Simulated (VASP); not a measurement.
# CdTe (F-43m) in VASP: a series of runs, part 2 of 2

VASP 6.6.1.

## Step 4: Dielectric tensor, r2SCAN (strain +2.0%)

The input, INCAR:

```
PREC = Accurate
ENCUT = 520
EDIFF = 1E-8
ISMEAR = 0
SIGMA = 0.01
LREAL = False
LASPH = True
NELM = 60
ALGO = Normal
ISIF = 2
LWAVE = False
LCHARG = False
METAGGA = R2SCAN
LMIXTAU = True
LCALCEPS = True
```

The input, KPOINTS:

```
regular mesh
0
Gamma
  6 6 6
```

The input, POSCAR:

```
CdTe
1.0
    0.0000000000      3.3455542185      3.3455542185
    3.3455542185      0.0000000000      3.3455542185
    3.3455542185      3.3455542185      0.0000000000
Cd Te
1 1
Direct
    0.0000000000      0.0000000000      0.0000000000
    0.2500000000      0.2500000000      0.2500000000
```

Potentials or basis: VASP PAW PBE potentials, release 64 (Cd, Te).

Command:

```
$ cat potpaw_PBE.64/Cd/POTCAR potpaw_PBE.64/Te/POTCAR > POTCAR
$ mpirun -np 1 vasp_std > vasp.out
```

OUTCAR:

```text
PREC = Accurate
   ENCUT = 520
   EDIFF = 1E-8
   ISMEAR = 0
   LREAL = False
   LASPH = True
   NELM = 60
   ISIF = 2
   METAGGA = R2SCAN

 ion  position               nearest neighbor table
   1  0.000  0.000  0.000-   2 2.90   2 2.90   2 2.90   2 2.90
   2  0.250  0.250  0.250-   1 2.90   1 2.90   1 2.90   1 2.90

  LATTYP: Found a face centered cubic cell.
 ALAT       =     6.6911084370

  Lattice vectors:

 A1 = (   0.0000000000,   3.3455542185,   3.3455542185)
 A2 = (   3.3455542185,   0.0000000000,   3.3455542185)
 A3 = (   3.3455542185,   3.3455542185,   0.0000000000)

Analysis of symmetry for initial positions (statically):
=====================================================================
 Subroutine PRICEL returns:
 Original cell was already a primitive cell.

 Routine SETGRP: Setting up the symmetry group for a
 face centered cubic supercell.

 Subroutine GETGRP returns: Found 24 space group operations
 (whereof 24 operations were pure point group operations)
 out of a pool of 48 trial point group operations.

The static configuration has the point symmetry T_d .

Analysis of symmetry for dynamics (positions and initial velocities):
=====================================================================
 Subroutine PRICEL returns:
 Original cell was already a primitive cell.

 Routine SETGRP: Setting up the symmetry group for a
 face centered cubic supercell.

 Subroutine GETGRP returns: Found 24 space group operations
 (whereof 24 operations were pure point group operations)
 out of a pool of 48 trial point group operations.

The dynamic configuration has the point symmetry T_d .

 Subroutine INISYM returns: Found 24 space group operations
 (whereof 24 operations are pure point group operations),
 and found     1 'primitive' translations

----------------------------------------------------------------------------------------

                                     Primitive cell

  volume of cell :      74.8918

  direct lattice vectors                    reciprocal lattice vectors
     0.000000000  3.345554218  3.345554218    -0.149452069  0.149452069  0.149452069
     3.345554218  0.000000000  3.345554218     0.149452069 -0.149452069  0.149452069
     3.345554218  3.345554218  0.000000000     0.149452069  0.149452069 -0.149452069

  length of vectors
     4.731328149  4.731328149  4.731328149     0.258858577  0.258858577  0.258858577

  position of ions in fractional coordinates (direct lattice)
     0.000000000  0.000000000  0.000000000
     0.250000000  0.250000000  0.250000000

  ion indices of the primitive-cell ions
   primitive index   ion index
                 1           1
                 2           2

----------------------------------------------------------------------------------------

 KPOINTS: regular mesh

Automatic generation of k-mesh.
 Grid dimensions read from file:
 generate k-points for:    6    6    6

 Generating k-lattice:

[... 72 lines left out ...]
     AMIX_MAG =   1.60;   BMIX_MAG =  1.00
  volume/ion in A,a.u.               =      37.45       252.70
  Fermi-wavevector in a.u.,A,eV,Ry     =   1.017859  1.923474 14.096137  1.036037
  Thomas-Fermi vector in A             =   2.151284
   LORBIT       =      0    0 simple, 1 ext, 2 COOP (PROOUT), +10 PAW based schemes
   METAGGA = R2SCAN    functional components
   LHFCALC =     F    Hartree Fock is set to
   AEXX    =    0.0000 exact exchange contribution
   IVDW    =     0    specifies the selected vdW correction
   LEPSILON=     F    determine dielectric tensor
   LRPA    =     F    only Hartree local field effects (RPA)
   LRPA       =     F
 non-spin polarized calculation
 Gauss-broadening in eV      SIGMA  =   0.01
  energy-cutoff  :      520.00
  volume of cell :       74.89
 maximum number of plane-waves:      2044
   NGX = 17   NGY = 17   NGZ = 17

 number of electron      17.9999998 magnetization

 Free energy of the ion-electron system (eV)
  ---------------------------------------------------
  ext. energy  EPLUGINS =         0.00000000
  ---------------------------------------------------
  free energy    TOTEN  =       -46.61390113 eV

  energy without entropy =      -46.61390113  energy(sigma->0) =      -46.61390113

 E-fermi :   1.3499     XC(G=0):  -8.6660

 val. band max:        1.2788171262   @ k =   0.0000   0.0000   0.0000
 cond. band min:   10000.0000000000   @ k =   0.0000   0.0000   0.0000
 fundamental gap:   9998.7211828738
 Fermi energy:         1.3498888615

 k-point     1 :       0.0000    0.0000    0.0000
  band No.  band energies     occupation
      1      -9.7258      2.00000
      2      -7.0093      2.00000
      3      -7.0086      2.00000
      4      -7.0079      2.00000
      5      -6.7942      2.00000
      6      -6.7942      2.00000
      7       1.2777      2.00000
      8       1.2784      2.00000
      9       1.2788      2.00000
     10   10000.0000      0.00000
     11   10000.0000      0.00000
     12   10000.0000      0.00000
     13   10000.0000      0.00000
[... 354 lines left out ...]
  band No.  band energies     occupation
      1      -9.4833      2.00000
      2      -6.9571      2.00000
      3      -6.9495      2.00000
      4      -6.8257      2.00000
      5      -6.7836      2.00000
      6      -6.7103      2.00000
      7      -1.5650      2.00000
      8       0.3297      2.00000
      9       0.4228      2.00000
     10   10000.0000      0.00000
     11   10000.0000      0.00000
     12   10000.0000      0.00000
     13   10000.0000      0.00000

 [... further k-points ...]

------------------------ aborting loop because EDIFF is reached ----------------------------------------

            Ionic dipole moment: p[ion]=(    10.03666    10.03666    10.03666 ) |e| Angst

 Total electronic dipole moment: p[elc]=(     0.02823     0.02823     0.05508 ) |e| Angst

 MACROSCOPIC STATIC DIELECTRIC TENSOR (including local field effects)
 ------------------------------------------------------
           7.492935    -0.000000     0.000000
           0.000000     7.492935     0.000000
           0.000000    -0.000000     7.492935
 ------------------------------------------------------

 PIEZOELECTRIC TENSOR (including local field effects) (e Angst)
          XX          YY          ZZ          XY          YZ          ZX
  --------------------------------------------------------------------------------
  x    -0.00000     0.00000     0.00000    -0.00000    -2.91028    -0.00000
  y    -0.00000     0.00000    -0.00000     0.00000     0.00000    -2.91028
  z    -0.00000    -0.00000    -0.00000    -2.91028     0.00000     0.00000

 PIEZOELECTRIC TENSOR (including local field effects) (C/m^2)
          XX          YY          ZZ          XY          YZ          ZX
  --------------------------------------------------------------------------------
  x    -0.00000     0.00000     0.00000    -0.00000    -0.62260    -0.00000
  y    -0.00000     0.00000    -0.00000     0.00000     0.00000    -0.62260
  z    -0.00000    -0.00000    -0.00000    -0.62260     0.00000     0.00000

 BORN EFFECTIVE CHARGES (including local field effects) (in |e|, cummulative output)
 ---------------------------------------------------------------------------------
 ion    1
    1     2.34836     0.00000     0.00000
    2    -0.00000     2.34836    -0.00000
    3    -0.00000    -0.00000     2.34836
 ion    2
    1    -2.34836     0.00000    -0.00000
    2     0.00000    -2.34836     0.00000
    3     0.00000     0.00000    -2.34836

  FORCE on cell =-STRESS in cart. coord.  units (eV):
  Direction    XX          YY          ZZ          XY          YZ          ZX
  --------------------------------------------------------------------------------------
  -------------------------------------------------------------------------------------
  Total       -0.9496023     -0.9496023     -0.9496023     -0.0000000     -0.0000000      0.0000000
  in kB      -20.3150617    -20.3150617    -20.3150617     -0.0000000     -0.0000000      0.0000000
  external PRESSURE =     -20.3150617 kB  Pullay stress =       0.0000000 kB

 VOLUME and BASIS-vectors are now :
 -----------------------------------------------------------------------------
  energy-cutoff  :      520.00
  volume of cell :       74.89
      direct lattice vectors                 reciprocal lattice vectors
     0.000000000  3.345554218  3.345554218    -0.149452069  0.149452069  0.149452069
     3.345554218  0.000000000  3.345554218     0.149452069 -0.149452069  0.149452069
     3.345554218  3.345554218  0.000000000     0.149452069  0.149452069 -0.149452069

 POSITION                                       TOTAL-FORCE (eV/Angst)
 -----------------------------------------------------------------------------------
      0.00000      0.00000      0.00000        -0.000000     -0.000000     -0.000000
      1.67278      1.67278      1.67278         0.000000      0.000000      0.000000
 -----------------------------------------------------------------------------------
    total drift:                               -0.000002     -0.000002     -0.000002

  FREE ENERGIE OF THE ION-ELECTRON SYSTEM (eV)
  ---------------------------------------------------
  free  energy   TOTEN  =       -46.6139011314 eV

  energy  without entropy=      -46.6139011314  energy(sigma->0) =      -46.61390113
```

OSZICAR:

```text
N       E                     dE             d eps       ncg     rms          rms(c)
DAV:   1     0.545702037156E+02    0.54570E+02   -0.83435E+03   416   0.121E+03
DAV:   2    -0.471985799859E+02   -0.10177E+03   -0.98501E+02   466   0.276E+02
[... lines left out ...]
DMP:  20    -0.466139010455E+02   -0.34556E-07   -0.28510E-07   884   0.294E-07   0.806E-07
DMP:  21    -0.466139010724E+02   -0.26854E-07   -0.22058E-07   884   0.227E-07   0.624E-07
DMP:  22    -0.466139010932E+02   -0.20858E-07   -0.17086E-07   884   0.176E-07   0.484E-07
DMP:  23    -0.466139011091E+02   -0.15908E-07   -0.13243E-07   884   0.136E-07   0.375E-07
DMP:  24    -0.466139011218E+02   -0.12665E-07   -0.10268E-07   884   0.105E-07   0.291E-07
DMP:  25    -0.466139011314E+02   -0.96229E-08   -0.79628E-08   884   0.817E-08   0.226E-07
   1 F= -.46613901E+02 E0= -.46613901E+02  d E =-.544471E-26
```

Run time: 33 min. Hardware: 1 thread of Intel Xeon 6975P-C (Granite Rapids), shared host; peak memory 0.45 GiB.

Results:

```
Band gap on the k mesh                  : 0.96 eV
Electronic dielectric tensor (diagonal) : 7.49
Born charges (mean of the diagonal)     : Cd +2.35; Te -2.35 e
```

Electronic dielectric tensor:
```
7.49 0.00 0.00
0.00 7.49 0.00
0.00 0.00 7.49
```

Born effective charge tensors (e):
atom 1, Cd
```
2.35 0.00 0.00
0.00 2.35 0.00
0.00 0.00 2.35
```
atom 2, Te
```
-2.35  0.00  0.00
 0.00 -2.35  0.00
 0.00  0.00 -2.35
```

Dipole moments of the cell (e·Å, modulo the quantum; the electronic one includes what the last applied field induces): ionic 10.037, 10.037, 10.037; electronic 0.028, 0.028, 0.055

Caveat: the cell differs from its parent crystal (strain +2.0%); the PAW data sets were made with another functional, which shifts forces and pressure a little; spin-orbit coupling is left out, which moves the levels of the heavy elements.

## Step 5: Summary

```tsv
cell	gap on the mesh (eV)
a = 4.639 Å, angles 60.0°, 2 atoms	1.15
a = 4.685 Å, angles 60.0°, 2 atoms	1.06
a = 4.731 Å, angles 60.0°, 2 atoms	0.96
```

Alike in all rows: task dielectric tensor; level r2SCAN; potentials or basis VASP PAW PBE potentials, release 64 (Cd, Te); no spin polarisation; k mesh 6 × 6 × 6; cutoff (eV) 520; smearing gaussian 0.01 eV.

Caveats: the PAW data sets were made with another functional, which shifts forces and pressure a little; spin-orbit coupling is left out, which moves the levels of the heavy elements.

Absolute energies hang on the potentials; compare differences alone.

Where the log of VASP gives a gap of about 10000 eV, its empty bands hold a placeholder energy. The results here don't use that gap.

Refining the calculation:

There is a warning in the output of one of the VASP runs behind these results (CdTe, r2SCAN, 6×6×6 mesh):

```
One or more components of EFIELD_PEAD are too large for comfort. In
all probability, you are too near to the onset of Zener tunneling.
Possible SOLUTIONS:
) Choose a smaller electric field.
) Use a less dense grid of k-points.
```

The finite field is too strong for this gap and k mesh. Near the onset of Zener tunnelling the polarised state is no longer stable, and the response needn't be linear. A weaker field also needs a tight EDIFF, as the signal shrinks with it.

The run was repeated with this line in the INCAR, and nothing else changed:

```
EFIELD_PEAD = 0.002 0.002 0.002
```

The warning no longer appears.

|  | first run | second run |
| --- | --- | --- |
| electronic dielectric constant, mean of the diagonal | 7.49 | 7.42 |
| largest Born charge in size, mean of the diagonal (e) | 2.35 | 2.34 |

Here the values hardly move, which could only be known by checking.

Both runs used VASP 6.6.1, the later one in a build with local bug fixes. The second took 23 min on one core of an Intel Xeon 6975P-C, on a shared host.
